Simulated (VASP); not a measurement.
# CoSi (P2_13) in VASP: single point with PBE

Aim: the single point of CoSi with PBE.

Program: VASP 6.6.1. These are calculated values, not measurements. Logs are shortened: lines on timing, memory, paths and dates and some standing lists are left out, and cuts for length are marked.

## (1) The structure

It takes space group P2_13 (No. 198, cubic). Conventional cell: a = 4.430 Å, b = 4.430 Å, c = 4.430 Å, α = 90.00°, β = 90.00°, γ = 90.00°. Co (site symmetry 3) is surrounded by 7 Si at 2.32 to 2.43 Å. Si (site symmetry 3) is surrounded by 7 Co at 2.32 to 2.43 Å.

The cell was built by a generator and needn't be a form met in nature.

## (2) Single point, PBE

INCAR

```
PREC = Normal
ENCUT = 520
EDIFF = 1E-5
ISMEAR = 0
SIGMA = 0.15
LREAL = Auto
LASPH = T
NELM = 80
ALGO = Fast
ISIF = 2
LWAVE = F
LCHARG = F
GGA = PE
```

KPOINTS

```
Automatic mesh
0
Gamma
  5 5 5
```

POSCAR

```
CoSi
1.0
    4.4299500000      0.0000000000      0.0000000000
    0.0000000000      4.4299500000      0.0000000000
    0.0000000000      0.0000000000      4.4299500000
Co Si
4 4
Direct
    0.1450510000      0.1450510000      0.1450510000
    0.6450510000      0.3549490000      0.8549490000
    0.8549490000      0.6450510000      0.3549490000
    0.3549490000      0.8549490000      0.6450510000
    0.8432420000      0.8432420000      0.8432420000
    0.3432420000      0.6567580000      0.1567580000
    0.1567580000      0.3432420000      0.6567580000
    0.6567580000      0.1567580000      0.3432420000
```

Potentials or basis: VASP PAW PBE potentials, release 64 (Co, Si).

The run is started by

```sh
cat potpaw_PBE.64/Co/POTCAR potpaw_PBE.64/Si/POTCAR > POTCAR
mpirun -np 1 vasp_std > vasp.out
```

OUTCAR:

```text
PREC = Normal
   ENCUT = 520
   EDIFF = 1E-5
   ISMEAR = 0
   LREAL = Auto
   LASPH = T
   NELM = 80
   ISIF = 2
   GGA = PE

 ion  position               nearest neighbor table
   1  0.145  0.145  0.145-   5 2.32   6 2.34   7 2.34   8 2.34   6 2.43   7 2.43   8 2.43   3 2.72
                             4 2.72   2 2.72   4 2.72   3 2.72   2 2.72
   2  0.645  0.355  0.855-   6 2.32   8 2.34   7 2.34   5 2.34   5 2.43   8 2.43   7 2.43   1 2.72
                             3 2.72   3 2.72   4 2.72   4 2.72   1 2.72
   3  0.855  0.645  0.355-   7 2.32   6 2.34   8 2.34   5 2.34   5 2.43   6 2.43   8 2.43   1 2.72
                             2 2.72   2 2.72   1 2.72   4 2.72   4 2.72
   4  0.355  0.855  0.645-   8 2.32   7 2.34   6 2.34   5 2.34   5 2.43   7 2.43   6 2.43   1 2.72
                             1 2.72   2 2.72   2 2.72   3 2.72   3 2.72
   5  0.843  0.843  0.843-   1 2.32   2 2.34   3 2.34   4 2.34   2 2.43   3 2.43   4 2.43   6 2.74
                             7 2.74   8 2.74   8 2.74   7 2.74   6 2.74
   6  0.343  0.657  0.157-   2 2.32   3 2.34   4 2.34   1 2.34   1 2.43   3 2.43   4 2.43   7 2.74
                             8 2.74   5 2.74   8 2.74   7 2.74   5 2.74
   7  0.157  0.343  0.657-   3 2.32   4 2.34   2 2.34   1 2.34   1 2.43   4 2.43   2 2.43   6 2.74
                             8 2.74   5 2.74   8 2.74   6 2.74   5 2.74
   8  0.657  0.157  0.343-   4 2.32   2 2.34   3 2.34   1 2.34   1 2.43   2 2.43   3 2.43   6 2.74
                             7 2.74   5 2.74   6 2.74   7 2.74   5 2.74

  LATTYP: Found a simple cubic cell.
 ALAT       =     4.4299500000

  Lattice vectors:

 A1 = (   4.4299500000,   0.0000000000,   0.0000000000)
 A2 = (   0.0000000000,   4.4299500000,   0.0000000000)
 A3 = (   0.0000000000,   0.0000000000,   4.4299500000)

Analysis of symmetry for initial positions (statically):
=====================================================================
 Subroutine PRICEL returns:
 Original cell was already a primitive cell.

 Routine SETGRP: Setting up the symmetry group for a
 simple cubic supercell.

 Subroutine GETGRP returns: Found 12 space group operations
 (whereof  3 operations were pure point group operations)
 out of a pool of 48 trial point group operations.

The static configuration has the point symmetry C_3 .
 The point group associated with its full space group is T   .

Analysis of symmetry for dynamics (positions and initial velocities):
=====================================================================
 Subroutine PRICEL returns:
 Original cell was already a primitive cell.

 Routine SETGRP: Setting up the symmetry group for a
 simple cubic supercell.

 Subroutine GETGRP returns: Found 12 space group operations
 (whereof  3 operations were pure point group operations)
 out of a pool of 48 trial point group operations.

The dynamic configuration has the point symmetry C_3 .
 The point group associated with its full space group is T   .

 Subroutine INISYM returns: Found 12 space group operations
 (whereof  3 operations are pure point group operations),
 and found     1 'primitive' translations

----------------------------------------------------------------------------------------

                                     Primitive cell

  volume of cell :      86.9354

  direct lattice vectors                    reciprocal lattice vectors
     4.429950000  0.000000000  0.000000000     0.225736182  0.000000000  0.000000000
     0.000000000  4.429950000  0.000000000     0.000000000  0.225736182  0.000000000
     0.000000000  0.000000000  4.429950000     0.000000000  0.000000000  0.225736182

  length of vectors
     4.429950000  4.429950000  4.429950000     0.225736182  0.225736182  0.225736182

  position of ions in fractional coordinates (direct lattice)
     0.145051000  0.145051000  0.145051000
     0.645051000  0.354949000  0.854949000
     0.854949000  0.645051000  0.354949000
     0.354949000  0.854949000  0.645051000
     0.843242000  0.843242000  0.843242000
     0.343242000  0.656758000  0.156758000
     0.156758000  0.343242000  0.656758000
     0.656758000  0.156758000  0.343242000

  ion indices of the primitive-cell ions
   primitive index   ion index
                 1           1
                 2           2
                 3           3
                 4           4
                 5           5
                 6           6
                 7           7
                 8           8

----------------------------------------------------------------------------------------

 KPOINTS: Automatic mesh

Automatic generation of k-mesh.
 Grid dimensions read from file:
 generate k-points for:    5    5    5

 Generating k-lattice:

  Cartesian coordinates                     Fractional coordinates (reciprocal lattice)
     0.045147236  0.000000000  0.000000000     0.200000000  0.000000000  0.000000000
     0.000000000  0.045147236  0.000000000     0.000000000  0.200000000  0.000000000
     0.000000000  0.000000000  0.045147236     0.000000000  0.000000000  0.200000000

  Length of vectors
     0.045147236  0.045147236  0.045147236

  Shift w.r.t. Gamma in fractional coordinates (k-lattice)
     0.000000000  0.000000000  0.000000000

 Subroutine IBZKPT returns following result:
 ===========================================

 Found     11 irreducible k-points:

 Following reciprocal coordinates:
            Coordinates               Weight
  0.000000  0.000000  0.000000      1.000000
  0.200000  0.000000  0.000000      6.000000
  0.400000  0.000000  0.000000      6.000000
  0.200000  0.200000  0.000000     12.000000
  0.400000  0.200000  0.000000     12.000000
 -0.200000  0.400000  0.000000     12.000000
  0.400000  0.400000  0.000000     12.000000
  0.200000  0.200000  0.200000      8.000000
  0.400000  0.200000  0.200000     24.000000
  0.400000  0.400000  0.200000     24.000000
  0.400000  0.400000  0.400000      8.000000
   k-points           NKPTS =     11   k-points in BZ     NKDIM =     11   number of bands    NBANDS=     31
   number of dos      NEDOS =    301   number of ions     NIONS =      8
   total plane-waves  NPLWV =  21952
   dimension x,y,z NGX =    28 NGY =   28 NGZ =   28
   dimension x,y,z NGXF=    56 NGYF=   56 NGZF=   56
   ions per type =               4   4
   NGX,Y,Z   is equivalent  to a cutoff of  10.51, 10.51, 10.51 a.u.
   NGXF,Y,Z  is equivalent  to a cutoff of  21.02, 21.02, 21.02 a.u.
 SYSTEM =  unknown system
   PREC   = normal    normal or accurate (medium, high low for compatibility)
   ISTART =      0    job   : 0-new  1-cont  2-samecut
   ICHARG =      2    charge: 1-file 2-atom 10-const
   ISPIN  =      1    spin polarized calculation?
   LNONCOLLINEAR =      F non collinear calculations
   LSORBIT =      F    spin-orbit coupling
   LASPH  =      T    aspherical Exc in radial PAW
   ENCUT  =  520.0 eV  38.22 Ry    6.18 a.u.   8.24  8.24  8.24*2*pi/ulx,y,z
   NELM   =     80;   NELMIN=  2; NELMDL= -5     # of ELM steps
   EDIFF  = 0.1E-04   stopping-criterion for ELM
   LREAL  =      T    real-space projection
   EDIFFG = 0.1E-03   stopping-criterion for IOM
   NSW    =      0    number of steps for IOM
   IBRION =     -1    ionic relax: 0-MD 1-quasi-New 2-CG
   NFREE  =      0    steps in history (QN), initial steepest desc. (CG)
   ISIF   =      2    stress and relaxation
   ISYM   =      2    0-nonsym 1-usesym 2-fastsym
   POTIM  = 0.5000    time-step for ionic-motion
   TEBEG  =    0.0;   TEEND  =   0.0 temperature during run
   PSTRESS=    0.0 pullay stress
   NELECT =      52.0000    total number of electrons
   NUPDOWN=      -1.0000    fix difference up-down
   EMIN   =  10.00;   EMAX   =-10.00  energy-range for DOS
   EFERMI =   0.00;   METHOD = LEGACY
   ISMEAR =     0;   SIGMA  =   0.15  broadening in eV -4-tet -1-fermi 0-gaus
   EFERMI_NEDOS =   21; number of points for ismear=-14 and -15
   IALGO  =     68    algorithm
   IMIX   =      4    mixing-type and parameters
     AMIX     =   0.40;   BMIX     =  1.00
     AMIX_MAG =   1.60;   BMIX_MAG =  1.00
  volume/ion in A,a.u.               =      10.87        73.33
  Fermi-wavevector in a.u.,A,eV,Ry     =   1.379358  2.606609 25.886847  1.902630
  Thomas-Fermi vector in A             =   2.504335
   LORBIT       =      0    0 simple, 1 ext, 2 COOP (PROOUT), +10 PAW based schemes
   GGA     = PE    functional components
   LHFCALC =     F    Hartree Fock is set to
   AEXX    =    0.0000 exact exchange contribution
   IVDW    =     0    specifies the selected vdW correction
   LEPSILON=     F    determine dielectric tensor
   LRPA    =     F    only Hartree local field effects (RPA)
 non-spin polarized calculation
 RMM-DIIS sequential band-by-band and
 Gauss-broadening in eV      SIGMA  =   0.15
  energy-cutoff  :      520.00
  volume of cell :       86.94
 maximum number of plane-waves:      2356
   NGX = 17   NGY = 17   NGZ = 17

 number of electron      52.0000068 magnetization

 Free energy of the ion-electron system (eV)
  ---------------------------------------------------
  ext. energy  EPLUGINS =         0.00000000
  ---------------------------------------------------
  free energy    TOTEN  =       -54.75575815 eV

  energy without entropy =      -54.73471934  energy(sigma->0) =      -54.74523875

 E-fermi :  12.1505     XC(G=0): -12.8701

 val. band max:       12.1081527472   @ k =   0.0000   0.0000   0.0000
 cond. band min:      12.1732445998   @ k =   0.4000   0.4000   0.4000
 fundamental gap:      0.0650918527
 Fermi energy:        12.1504677210

 k-point     1 :       0.0000    0.0000    0.0000
  band No.  band energies     occupation
      1      -1.5604      2.00000
      2       3.9357      2.00000
      3       3.9357      2.00000
      4       3.9357      2.00000
      5       6.6373      2.00000
      6       6.6373      2.00000
[... 23 lines left out ...]
     30      14.6199      0.00000
     31      15.0289      0.00000
[... 309 lines left out ...]
      1       1.6514      2.00000
      2       2.2684      2.00000
      3       2.8814      2.00000
      4       3.3851      2.00000
      5       4.7255      2.00000
      6       5.2040      2.00000
[... 23 lines left out ...]
     30      16.5704      0.00000
     31      16.6933      0.00000

------------------------ aborting loop because EDIFF is reached ----------------------------------------

  FORCE on cell =-STRESS in cart. coord.  units (eV):
  Direction    XX          YY          ZZ          XY          YZ          ZX
  --------------------------------------------------------------------------------------
  -------------------------------------------------------------------------------------
  Total        0.0167055      0.0167055      0.0167055      0.0000000      0.0000000      0.0000000
  in kB        0.3078736      0.3078736      0.3078736      0.0000000      0.0000000      0.0000000
  external PRESSURE =       0.3078736 kB  Pullay stress =       0.0000000 kB

 VOLUME and BASIS-vectors are now :
 -----------------------------------------------------------------------------
  energy-cutoff  :      520.00
  volume of cell :       86.94
      direct lattice vectors                 reciprocal lattice vectors
     4.429950000  0.000000000  0.000000000     0.225736182  0.000000000  0.000000000
     0.000000000  4.429950000  0.000000000     0.000000000  0.225736182  0.000000000
     0.000000000  0.000000000  4.429950000     0.000000000  0.000000000  0.225736182

 POSITION                                       TOTAL-FORCE (eV/Angst)
 -----------------------------------------------------------------------------------
      0.64257      0.64257      0.64257        -0.001037     -0.001037     -0.001037
      2.85754      1.57241      3.78738        -0.001037      0.001037      0.001037
      3.78738      2.85754      1.57241         0.001037     -0.001037      0.001037
      1.57241      3.78738      2.85754         0.001037      0.001037     -0.001037
      3.73552      3.73552      3.73552         0.008518      0.008518      0.008518
      1.52054      2.90941      0.69443         0.008518     -0.008518     -0.008518
      0.69443      1.52054      2.90941        -0.008518      0.008518     -0.008518
      2.90941      0.69443      1.52054        -0.008518     -0.008518      0.008518
 -----------------------------------------------------------------------------------
    total drift:                                0.000001      0.000001     -0.000000

  FREE ENERGIE OF THE ION-ELECTRON SYSTEM (eV)
  ---------------------------------------------------
  free  energy   TOTEN  =       -54.7557581474 eV

  energy  without entropy=      -54.7347193439  energy(sigma->0) =      -54.74523875
```

Wall time 13 s (1 thread of Intel Xeon 6975P-C (Granite Rapids), shared host); peak memory 0.16 GiB.

Results:

```yaml
Free_energy: -54.7558 eV
Pressure: 0.0 GPa
Largest_force: 0.015 eV/Å
Band_gap_on_the_k_mesh: none (metal or under the smearing width)
```

Forces on the atoms (eV/Å):
```
Co  -0.001 -0.001 -0.001
Co  -0.001  0.001  0.001
Co   0.001 -0.001  0.001
Co   0.001  0.001 -0.001
Si   0.009  0.009  0.009
Si   0.009 -0.009 -0.009
Si  -0.009  0.009 -0.009
Si  -0.009 -0.009  0.009
```

Spin polarisation is off, so any magnetic state and its effect on volume and gap are missing.

The «fundamental gap» in VASP's log is the distance between the sampled levels on either side of the Fermi energy, which even a metal has on a finite mesh.

A closer look at the VASP input:

The output of the VASP run above holds a warning:

```
You have a (more or less) 'small supercell' and for smaller cells
it is recommended to use the reciprocal-space projection scheme!
The real-space optimization is not efficient for small cells and it
is also less accurate ...
Therefore, set LREAL=.FALSE. in the INCAR file.
```

LREAL = Auto evaluates the projectors on a real-space grid. That approximation is meant to save time in large cells, and LREAL = .FALSE. avoids its error.

The run was repeated with this line in the INCAR, and nothing else changed:

```
LREAL = .FALSE.
```

The warning no longer appears.

|  | first run | second run |
| --- | --- | --- |
| energy per atom, σ → 0 (eV) | -6.8432 | -6.8432 |
| pressure (GPa) | 0.03 | 0.13 |
| largest force on an atom (eV/Å) | 0.015 | 0.004 |

Here the changes are small in absolute terms, which could only be known by checking.

Both runs used VASP 6.6.1, the later one in a build with local bug fixes. The second took 21 s on one core of an Intel Xeon Platinum 8375C, on a shared host.
